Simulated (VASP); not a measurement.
# Ca(100) in VASP, part 3 of 3

Wanted: what it costs to take an electron out of Ca(100), held as cut.

VASP 6.6.1; LDA; plane waves and PAW (Ca_pv).

So far. Step 2 (Vacuum level and density of states): The vacuum level lies 2.91 eV above the Fermi level at the upper face; both faces agree, as the slab has next to no dipole. Step 3 (The slab in a field, field -0.05): Energy at zero smearing: -14.24435 eV.

### Step 4. The slab in a field, field 0.05

File INCAR:

```
SYSTEM = Ca
PREC = Normal
ENCUT = 300
EDIFF = 1E-06
NELM = 120
ISMEAR = -1
SIGMA = 0.1
LREAL = .FALSE.
ALGO = Fast
GGA = CA
NBANDS = 35
LORBIT = 11
LWAVE = .FALSE.
LCHARG = .FALSE.
KPAR = 2
IDIPOL = 3
LDIPOL = .TRUE.
DIPOL = 0.5 0.5 0.5
EFIELD = 0.05
LVHAR = .TRUE.
```

File POSCAR:

```
Ca
1.0
    3.9456558390      0.0000000000      0.0000000000
    0.0000000000      3.9456558390      0.0000000000
    0.0000000000      0.0000000000     34.7400000000
Ca
7
Direct
    0.0000000000      0.0000000000      0.2590673575
    0.5000000000      0.5000000000      0.3393782383
    0.0000000000      0.0000000000      0.4196891192
    0.5000000000      0.5000000000      0.5000000000
    0.0000000000      0.0000000000      0.5803108808
    0.5000000000      0.5000000000      0.6606217617
    0.0000000000      0.0000000000      0.7409326425
```

File KPOINTS:

```
Automatic mesh
0
Gamma
14 14 1
0 0 0
```

PAW data sets: Ca_pv (LDA family, release 64).

On the command line:

```sh
$ mpirun -np 2 vasp_std
```

The log of the run:

```text
[... set-up lines as in an earlier step ...]
 entering main loop
       N       E                     dE             d eps       ncg     rms          rms(c)
DAV:   1     0.470318043982E+03    0.47032E+03   -0.18580E+04  2830   0.150E+03
DAV:   2     0.688419196816E+02   -0.40148E+03   -0.39944E+03  2760   0.429E+02
DAV:   3    -0.877091290903E+01   -0.77613E+02   -0.76804E+02  3453   0.205E+02
DAV:   4    -0.152634451787E+02   -0.64925E+01   -0.64123E+01  3853   0.672E+01
DAV:   5    -0.155701183200E+02   -0.30667E+00   -0.30323E+00  3968   0.152E+01    0.292E+00
RMM:   6    -0.425715114934E+02   -0.27001E+02   -0.36483E+01  3528   0.313E+01    0.705E+00
RMM:   7    -0.184420645350E+02    0.24129E+02   -0.82058E+00  3727   0.160E+01    0.385E+00
RMM:   8    -0.149544542530E+02    0.34876E+01   -0.21982E+00  3515   0.754E+00    0.188E+00
RMM:   9    -0.162059048133E+02   -0.12515E+01   -0.16933E+00  3624   0.482E+00    0.349E+00
RMM:  10    -0.144726427157E+02    0.17333E+01   -0.57943E-01  3542   0.444E+00    0.915E-01
RMM:  11    -0.143847076688E+02    0.87935E-01   -0.21628E-01  3961   0.177E+00    0.433E-01
RMM:  12    -0.144607073817E+02   -0.76000E-01   -0.24626E-01  3668   0.139E+00    0.653E-01
RMM:  13    -0.143995944799E+02    0.61113E-01   -0.91879E-02  3968   0.954E-01    0.346E-01
RMM:  14    -0.143894431340E+02    0.10151E-01   -0.49167E-02  3715   0.610E-01    0.175E-01
RMM:  15    -0.143860735069E+02    0.33696E-02   -0.22556E-02  3860   0.413E-01    0.576E-02
RMM:  16    -0.143880439356E+02   -0.19704E-02   -0.16088E-02  4082   0.232E-01    0.485E-02
RMM:  17    -0.143888485972E+02   -0.80466E-03   -0.68624E-03  3837   0.184E-01    0.312E-02
RMM:  18    -0.143895147143E+02   -0.66612E-03   -0.50087E-03  3890   0.114E-01    0.197E-02
RMM:  19    -0.143900519650E+02   -0.53725E-03   -0.30673E-03  3835   0.668E-02    0.153E-02
RMM:  20    -0.143903589330E+02   -0.30697E-03   -0.19193E-03  3209   0.501E-02    0.513E-03
RMM:  21    -0.143905765227E+02   -0.21759E-03   -0.14925E-03  2807   0.356E-02    0.312E-03
RMM:  22    -0.143907113026E+02   -0.13478E-03   -0.98597E-04  2752   0.288E-02    0.183E-03
RMM:  23    -0.143908047604E+02   -0.93458E-04   -0.83567E-04  2719   0.224E-02    0.276E-03
RMM:  24    -0.143908658552E+02   -0.61095E-04   -0.55706E-04  2684   0.187E-02    0.191E-03
RMM:  25    -0.143909198260E+02   -0.53971E-04   -0.46751E-04  2645   0.182E-02    0.918E-04
RMM:  26    -0.143909590916E+02   -0.39266E-04   -0.35194E-04  2417   0.122E-02    0.106E-03
RMM:  27    -0.143909909486E+02   -0.31857E-04   -0.28876E-04  2387   0.122E-02    0.738E-04
RMM:  28    -0.143910159758E+02   -0.25027E-04   -0.23878E-04  2340   0.966E-03    0.652E-04
RMM:  29    -0.143910379660E+02   -0.21990E-04   -0.19452E-04  2377   0.857E-03    0.402E-04
RMM:  30    -0.143910566937E+02   -0.18728E-04   -0.17096E-04  2281   0.762E-03    0.209E-04
[...]
RMM:  67    -0.143912414294E+02   -0.20161E-05   -0.19313E-05   983   0.254E-03    0.259E-03
RMM:  68    -0.143912437526E+02   -0.23232E-05   -0.21800E-05   939   0.209E-03    0.262E-03
RMM:  69    -0.143912466225E+02   -0.28699E-05   -0.26910E-05   915   0.228E-03    0.262E-03
RMM:  70    -0.143912495528E+02   -0.29303E-05   -0.26647E-05   929   0.242E-03    0.264E-03
RMM:  71    -0.143912543673E+02   -0.48146E-05   -0.43510E-05  1205   0.228E-03    0.258E-03
RMM:  72    -0.143912569687E+02   -0.26014E-05   -0.20281E-05   938   0.227E-03    0.263E-03
RMM:  73    -0.143912608933E+02   -0.39246E-05   -0.37237E-05   951   0.259E-03    0.266E-03
RMM:  74    -0.143912626890E+02   -0.17957E-05   -0.14797E-05   911   0.210E-03    0.269E-03
RMM:  75    -0.143912653190E+02   -0.26300E-05   -0.25138E-05   876   0.205E-03    0.272E-03
RMM:  76    -0.143912663992E+02   -0.10802E-05   -0.11359E-05  1193   0.232E-03    0.258E-03
RMM:  77    -0.143912675708E+02   -0.11716E-05   -0.11407E-05  1001   0.233E-03    0.263E-03
RMM:  78    -0.143912684177E+02   -0.84686E-06   -0.84056E-06   998   0.249E-03
   1 F= -.14391268E+02 E0= -.14244296E+02  d E =-.293945E+00
```

Run time: 4.9 min. Hardware: 2 MPI ranks of AMD EPYC 7R43, shared host; peak memory 0.6 GiB; 9.7 min of CPU time.

From OUTCAR (step 4):

```text
The static configuration has the point symmetry D_4h.

 Found     36 irreducible k-points:

   NELECT =      56.0000    total number of electrons

 dipolmoment           0.000000      0.000000      0.093440 electrons x Angstroem

 E-fermi :  -0.1230

 k-point     1 :       0.0000    0.0000    0.0000
  band No.  band energies     occupation
    ...
     24      -3.3440      2.00000
     25      -2.7898      2.00000
     26      -2.1222      2.00000
     27      -1.4310      2.00000
     28      -0.8459      1.99855
     29       0.3157      0.02456
     30       0.4142      0.00924
     31       0.4804      0.00478
     32       0.6339      0.00103
     33       0.9625      0.00004
    ...

 k-point     2 :       0.0714    0.0000    0.0000
  band No.  band energies     occupation
    ...
     24      -3.2903      2.00000
     25      -2.7381      2.00000
     26      -2.0726      2.00000
     27      -1.3833      1.99999
     28      -0.7992      1.99769
     29       0.3360      0.02010
     30       0.3817      0.01278
     31       0.4212      0.00862
     32       0.4928      0.00422
     33       0.6870      0.00061
    ...

  Total       -4.5632468     -4.5632468     -3.9463915      0.0000000     -0.0000000      0.0000000
  in kB      -13.5181209    -13.5181209    -11.6907543      0.0000000     -0.0000000      0.0000000
  external PRESSURE =     -12.9089987 kB  Pullay stress =       0.0000000 kB

 POSITION                                       TOTAL-FORCE (eV/Angst)
 -----------------------------------------------------------------------------------
      0.00000      0.00000      9.00000         0.000000      0.000000      0.288646
      1.97283      1.97283     11.79000         0.000000     -0.000000     -0.086709
      0.00000      0.00000     14.58000         0.000000     -0.000000     -0.001875
      1.97283      1.97283     17.37000         0.000000      0.000000      0.000301
      0.00000      0.00000     20.16000         0.000000     -0.000000      0.001968
      1.97283      1.97283     22.95000        -0.000000      0.000000      0.084887
      0.00000      0.00000     25.74000         0.000000      0.000000     -0.287218
 -----------------------------------------------------------------------------------
    total drift:                                0.000000      0.000000     -0.001099

  FREE ENERGIE OF THE ION-ELECTRON SYSTEM (eV)
  ---------------------------------------------------
  free  energy   TOTEN  =       -14.3912684177 eV

  energy  without entropy=      -14.0973234583  energy(sigma->0) =      -14.24429594

 vacuum level on the upper side and lower side of the slab         2.482         3.086

 total charge
# of ion       s       p       d       tot
------------------------------------------
    1        0.357   6.071   0.217   6.645
    2        0.334   6.096   0.266   6.696
    3        0.337   6.097   0.260   6.694
    4        0.337   6.097   0.260   6.694
    5        0.337   6.097   0.260   6.694
    6        0.334   6.096   0.266   6.695
    7        0.356   6.071   0.216   6.644
--------------------------------------------------
tot          2.392  42.624   1.745  46.761

[... 8 parts as in an earlier step ...]

[... 5 further parts left out ...]
```

This step gave:

- electronic cycles: 78
- Fermi energy: -0.123 eV
- dipole moment: 0, 0, 0.09344 e·Å

The planar average of the electrostatic potential oscillates, so the rows of the table below give means over windows of 2.78 Å about each position, cut where the curve ends. Its maxima inside the range that stand out by 2 % of the span (Å: eV): 0.5: 3.21, 10.4: 1.04, 13.2: 0.966, 16.0: 0.975, 18.8: 0.974, 21.5: 0.966, 24.3: 1.04, 29.4: 2.82. Its minima: 9.0: -5.57, 11.8: -5.23, 14.6: -5.27, 17.4: -5.27, 20.1: -5.27, 22.9: -5.23, 25.7: -5.57, 34.3: 2.60.

Zero at the Fermi level. Planar average of the electrostatic potential against height; means over each step:

height (Å), planar average of the electrostatic potential (eV) and a bar from the least value:
```
     1.39       3.14 ##############################
     4.17       3.02 #############################
     6.95       1.75 ######################
     9.73      -2.03 
    12.51      -1.88 #
    15.29      -1.89 #
    18.07      -1.89 #
    20.85      -1.90 #
    23.63      -1.86 #
    26.41      -1.71 ##
    29.19       2.75 ############################
    31.97       2.72 ############################
```

Force by atom:

```csv
atom,x (eV/Å),y (eV/Å),z (eV/Å),size
Ca1,0.000,0.000,0.289,0.289
Ca2,0.000,0.000,-0.087,0.087
Ca3,0.000,0.000,-0.002,0.002
Ca4,0.000,0.000,0.000,0.000
Ca5,0.000,0.000,0.002,0.002
Ca6,0.000,0.000,0.085,0.085
Ca7,0.000,0.000,-0.287,0.287
```

Energy at zero smearing: -14.24430 eV.

### Step 5. The slab in a field, field 0.1

Changes to INCAR since step 4:

```diff
@@ -18,3 +18,3 @@
 DIPOL = 0.5 0.5 0.5
-EFIELD = 0.05
+EFIELD = 0.1
 LVHAR = .TRUE.
```

POSCAR is that of step 4.

KPOINTS is that of step 4.

On the command line:

```sh
$ mpirun -np 2 vasp_std
```

The log of the run:

```text
[... set-up lines as in an earlier step ...]
 entering main loop
       N       E                     dE             d eps       ncg     rms          rms(c)
DAV:   1     0.470866308707E+03    0.47087E+03   -0.18576E+04  2822   0.150E+03
DAV:   2     0.694694626166E+02   -0.40140E+03   -0.39937E+03  2712   0.429E+02
DAV:   3    -0.980261954097E+01   -0.79272E+02   -0.78546E+02  3640   0.207E+02
DAV:   4    -0.160735224031E+02   -0.62709E+01   -0.61834E+01  3704   0.682E+01
[...]
RMM:  35    -0.143966859253E+02   -0.15382E-03   -0.13375E-03  2739   0.166E-02    0.278E-03
RMM:  36    -0.143970019761E+02   -0.31605E-03   -0.23455E-03  2505   0.135E-02    0.472E-03
RMM:  37    -0.143972799965E+02   -0.27802E-03   -0.22496E-03  2468   0.111E-02    0.873E-03
WARNING in EDDRMM: call to ZHEGV failed, returncode =   8  4     26
RMM:  38    -0.143974081439E+02   -0.12815E-03   -0.11466E-03  2359   0.969E-03    0.105E-02
RMM:  39    -0.143975220300E+02   -0.11389E-03   -0.11674E-03  2600   0.101E-02    0.855E-03
RMM:  40    -0.143976112294E+02   -0.89199E-04   -0.86265E-04  2308   0.809E-03    0.920E-03
RMM:  41    -0.143976882432E+02   -0.77014E-04   -0.75512E-04  2098   0.638E-03    0.959E-03
RMM:  42    -0.143977514863E+02   -0.63243E-04   -0.63041E-04  2070   0.634E-03    0.999E-03
RMM:  43    -0.143978019739E+02   -0.50488E-04   -0.51787E-04  2442   0.734E-03    0.862E-03
RMM:  44    -0.143978418588E+02   -0.39885E-04   -0.43979E-04  2524   0.809E-03    0.457E-03
WARNING in EDDRMM: call to ZHEGV failed, returncode =   6  3     28
RMM:  45    -0.143978783614E+02   -0.36503E-04   -0.35858E-04  2365   0.575E-03    0.351E-03
RMM:  46    -0.143979105106E+02   -0.32149E-04   -0.31603E-04  2026   0.480E-03    0.357E-03
RMM:  47    -0.143979367889E+02   -0.26278E-04   -0.25890E-04  1845   0.494E-03    0.356E-03
RMM:  48    -0.143979610783E+02   -0.24289E-04   -0.23831E-04  1564   0.491E-03    0.367E-03
RMM:  49    -0.143979817374E+02   -0.20659E-04   -0.20194E-04  1448   0.431E-03    0.380E-03
RMM:  50    -0.143980014655E+02   -0.19728E-04   -0.19045E-04  1517   0.420E-03    0.395E-03
RMM:  51    -0.143980182483E+02   -0.16783E-04   -0.16290E-04  2114   0.650E-03    0.307E-03
WARNING in EDDRMM: call to ZHEGV failed, returncode =   8  4     24
RMM:  52    -0.143980335482E+02   -0.15300E-04   -0.15257E-04  1977   0.425E-03    0.236E-03
RMM:  53    -0.143980469365E+02   -0.13388E-04   -0.13192E-04  1846   0.426E-03    0.217E-03
RMM:  54    -0.143980593756E+02   -0.12439E-04   -0.12218E-04  1953   0.449E-03    0.206E-03
RMM:  55    -0.143980704108E+02   -0.11035E-04   -0.10854E-04  1912   0.415E-03    0.199E-03
WARNING in EDDRMM: call to ZHEGV failed, returncode =   6  3     23
RMM:  56    -0.143980802029E+02   -0.97921E-05   -0.99220E-05  1557   0.381E-03    0.157E-03
RMM:  57    -0.143980893768E+02   -0.91739E-05   -0.89447E-05  1405   0.345E-03    0.168E-03
RMM:  58    -0.143980977088E+02   -0.83320E-05   -0.80603E-05  1271   0.309E-03    0.185E-03
RMM:  59    -0.143981053297E+02   -0.76209E-05   -0.73599E-05  1504   0.326E-03    0.208E-03
[...]
RMM:  89    -0.143981955001E+02   -0.13715E-05   -0.13720E-05   882   0.168E-03    0.281E-03
RMM:  90    -0.143981970256E+02   -0.15255E-05   -0.15138E-05   894   0.169E-03    0.284E-03
RMM:  91    -0.143981978046E+02   -0.77901E-06   -0.13586E-05  1785   0.400E-03    0.227E-03
WARNING in EDDRMM: call to ZHEGV failed, returncode =   6  3     30
RMM:  92    -0.143981992404E+02   -0.14358E-05   -0.14482E-05  1242   0.339E-03    0.229E-03
RMM:  93    -0.143982005729E+02   -0.13325E-05   -0.13568E-05  1319   0.375E-03    0.232E-03
RMM:  94    -0.143982018929E+02   -0.13200E-05   -0.13665E-05  1338   0.329E-03    0.230E-03
RMM:  95    -0.143982032629E+02   -0.13699E-05   -0.13482E-05  1210   0.272E-03    0.234E-03
[...]
RMM: 106    -0.143982166330E+02   -0.11239E-05   -0.11560E-05  1250   0.312E-03    0.201E-03
RMM: 107    -0.143982177125E+02   -0.10795E-05   -0.11018E-05   957   0.292E-03    0.202E-03
RMM: 108    -0.143982188389E+02   -0.11264E-05   -0.11344E-05   916   0.277E-03    0.202E-03
WARNING in EDDRMM: call to ZHEGV failed, returncode =   6  3     30
RMM: 109    -0.143982198928E+02   -0.10539E-05   -0.10670E-05   905   0.301E-03    0.204E-03
RMM: 110    -0.143982210078E+02   -0.11150E-05   -0.11297E-05   907   0.307E-03    0.205E-03
RMM: 111    -0.143982218309E+02   -0.82305E-06   -0.10610E-05  1693   0.388E-03    0.183E-03
RMM: 112    -0.143982228375E+02   -0.10066E-05   -0.11111E-05  1566   0.392E-03    0.179E-03
[...]
RMM: 118    -0.143982294418E+02   -0.12708E-05   -0.13147E-05  1235   0.345E-03    0.115E-03
RMM: 119    -0.143982307876E+02   -0.13458E-05   -0.13056E-05  1112   0.312E-03    0.101E-03
RMM: 120    -0.143982322810E+02   -0.14933E-05   -0.14578E-05  1385   0.361E-03
 -----------------------------------------------------------------------------
|                                                                             |
|           W    W    AA    RRRRR   N    N  II  N    N   GGGG   !!!           |
|           W    W   A  A   R    R  NN   N  II  NN   N  G    G  !!!           |
|           W    W  A    A  R    R  N N  N  II  N N  N  G       !!!           |
|           W WW W  AAAAAA  RRRRR   N  N N  II  N  N N  G  GGG   !            |
|           WW  WW  A    A  R   R   N   NN  II  N   NN  G    G                |
|           W    W  A    A  R    R  N    N  II  N    N   GGGG   !!!           |
|                                                                             |
|     The electronic self-consistency was not achieved in the given           |
|     number of steps (NELM). The forces and other quantities evaluated       |
|     might not be reliable so examine the results carefully. If you find     |
|     spurious results, we suggest increasing NELM, if you were close to      |
|     convergence or switching to a different ALGO or adjusting the           |
|     density mixing parameters otherwise.                                    |
|                                                                             |
 -----------------------------------------------------------------------------

   1 F= -.14398232E+02 E0= -.14251278E+02  d E =-.293909E+00
```

Wall time 7.7 min (2 MPI ranks); peak memory 0.59 GiB.

Parts of OUTCAR (step 5):

```text
 dipolmoment           0.000000      0.000000      0.185996 electrons x Angstroem

 k-point     1 :       0.0000    0.0000    0.0000
  band No.  band energies     occupation
    ...
     24      -3.3461      2.00000
     25      -2.7919      2.00000
     26      -2.1243      2.00000
     27      -1.4330      2.00000
     28      -0.8482      1.99855
     29       0.2936      0.02987
     30       0.3800      0.01270
     31       0.4134      0.00912
     32       0.4880      0.00433
     33       0.6655      0.00074
    ...

  Total       -4.5581485     -4.5581485     -3.9425285      0.0000000      0.0000000      0.0000000
  in kB      -13.5030177    -13.5030177    -11.6793105      0.0000000      0.0000000      0.0000000
  external PRESSURE =     -12.8951153 kB  Pullay stress =       0.0000000 kB

 POSITION                                       TOTAL-FORCE (eV/Angst)
 -----------------------------------------------------------------------------------
      0.00000      0.00000      9.00000         0.000000     -0.000000      0.288942
      1.97283      1.97283     11.79000         0.000000     -0.000000     -0.086659
      0.00000      0.00000     14.58000         0.000000      0.000000     -0.001852
      1.97283      1.97283     17.37000         0.000000     -0.000000      0.000274
      0.00000      0.00000     20.16000         0.000000     -0.000000      0.001805
      1.97283      1.97283     22.95000         0.000000     -0.000000      0.084075
      0.00000      0.00000     25.74000         0.000000      0.000000     -0.286585
 -----------------------------------------------------------------------------------
    total drift:                                0.000000     -0.000000     -0.000230

  FREE ENERGIE OF THE ION-ELECTRON SYSTEM (eV)
  ---------------------------------------------------
  free  energy   TOTEN  =       -14.3982322810 eV

  energy  without entropy=      -14.1043231986  energy(sigma->0) =      -14.25127774

 vacuum level on the upper side and lower side of the slab         2.178         3.397

[... 8 parts as in an earlier step ...]

[... 11 further parts left out ...]
[key lines of the parts left out:]
E-fermi :  -0.1253
```

The electronic loop did not meet EDIFF within NELM cycles, so this run is left out of the comparison.

### Step 6. Putting the energies together

This step: slab, LDA; plane waves and PAW (VASP 6.6.1).

Derived from the runs above.

Numbers from this step:

```
polarisability per area of the slab or monolayer : 1.727 Å
```

VASP counts both for electrons: a positive EFIELD is a field along -c, and a positive dipole, in electrons times A, points along -c. Field, by row:

```csv
EFIELD (eV/Å),dipole along z (e Å),energy change (eV)
-0.05,-0.09327,-0.002796
0,0,0
0.05,0.09344,-0.00274
```

The polarisability is the slope of the dipole against the field, as a volume for each unit of area.

### Step 7. What came out

* work function of the slab: 2.91 eV
* polarisability per area of the slab or monolayer: 1.73 Å

In words: The work function is 2.91 eV at both faces. No atom was relaxed. The cell in the plane was kept as given and was not relaxed here.

### Going back to the run that failed

The run in a field in step 5 didn't reach self-consistency in the 120 steps that NELM allowed. Late in its longest cycle it stood at:

```text
RMM: 118    -0.143982294418E+02   -0.12708E-05   -0.13147E-05  1235   0.345E-03    0.115E-03
RMM: 119    -0.143982307876E+02   -0.13458E-05   -0.13056E-05  1112   0.312E-03    0.101E-03
RMM: 120    -0.143982322810E+02   -0.14933E-05   -0.14578E-05  1385   0.361E-03
```

VASP says so:

```text
 -----------------------------------------------------------------------------
|                                                                             |
|           W    W    AA    RRRRR   N    N  II  N    N   GGGG   !!!           |
|           W    W   A  A   R    R  NN   N  II  NN   N  G    G  !!!           |
|           W    W  A    A  R    R  N N  N  II  N N  N  G       !!!           |
|           W WW W  AAAAAA  RRRRR   N  N N  II  N  N N  G  GGG   !            |
|           WW  WW  A    A  R   R   N   NN  II  N   NN  G    G                |
|           W    W  A    A  R    R  N    N  II  N    N   GGGG   !!!           |
|                                                                             |
|     The electronic self-consistency was not achieved in the given           |
|     number of steps (NELM). The forces and other quantities evaluated       |
|     might not be reliable so examine the results carefully. If you find     |
|     spurious results, we suggest increasing NELM, if you were close to      |
|     convergence or switching to a different ALGO or adjusting the           |
|     density mixing parameters otherwise.                                    |
|                                                                             |
 -----------------------------------------------------------------------------
```

The first run and the new tries:

| run | outcome | wall time |
| --- | --- | --- |
| first run | not converged after 120 cycles | 7.7 min |
| the same settings | not converged after 120 cycles | 4.4 min |
| Davidson's method in place of the faster RMM-DIIS and more electronic steps | converged after 39 cycles | 2.1 min |

The first run was on 2 MPI ranks of AMD EPYC 7R43 (Zen 3), shared host. The new runs used another build of VASP 6.6.1, on 4 MPI ranks of AMD EPYC (Zen 4) in a virtual machine, shared host. The input that worked differs from the first in these lines:

```diff
-NELM = 120
+NELM = 400
-ALGO = Fast
+ALGO = Normal
-KPAR = 2
+KPAR = 4
```

KPAR shares the k points among the ranks. Started by `mpirun -np 4 vasp_std`, it ends with:

```text
DAV:  37    -0.143983792509E+02   -0.16723E-05   -0.27906E-06  1837   0.138E-02    0.568E-04
DAV:  38    -0.143983812353E+02   -0.19844E-05   -0.10202E-06  2053   0.560E-03    0.609E-04
DAV:  39    -0.143983814188E+02   -0.18353E-06   -0.30360E-07  1538   0.467E-03
   1 F= -.14398381E+02 E0= -.14250932E+02  d E =-.294899E+00
```

Among its results: energy -14.2509 eV; no gap.

[Lines on the potential files, build, host, timing and source positions are cut from VASP's logs without a mark.]

[Logs are printed without paths, hosts, clocks, repeated set-up lines and the standing remarks that a program may print on its own settings, such as how far it seeks lower states.]

[Hosts, paths, dates, database ids (printed as entryN), source tags and the programs' standing remarks are cut or masked in the printed files.]

[In band tables of VASP the shares of atoms and orbitals are scaled to a sum of 1 inside the atoms' spheres.]

[Runs that stopped without an error message from VASP are left out.]
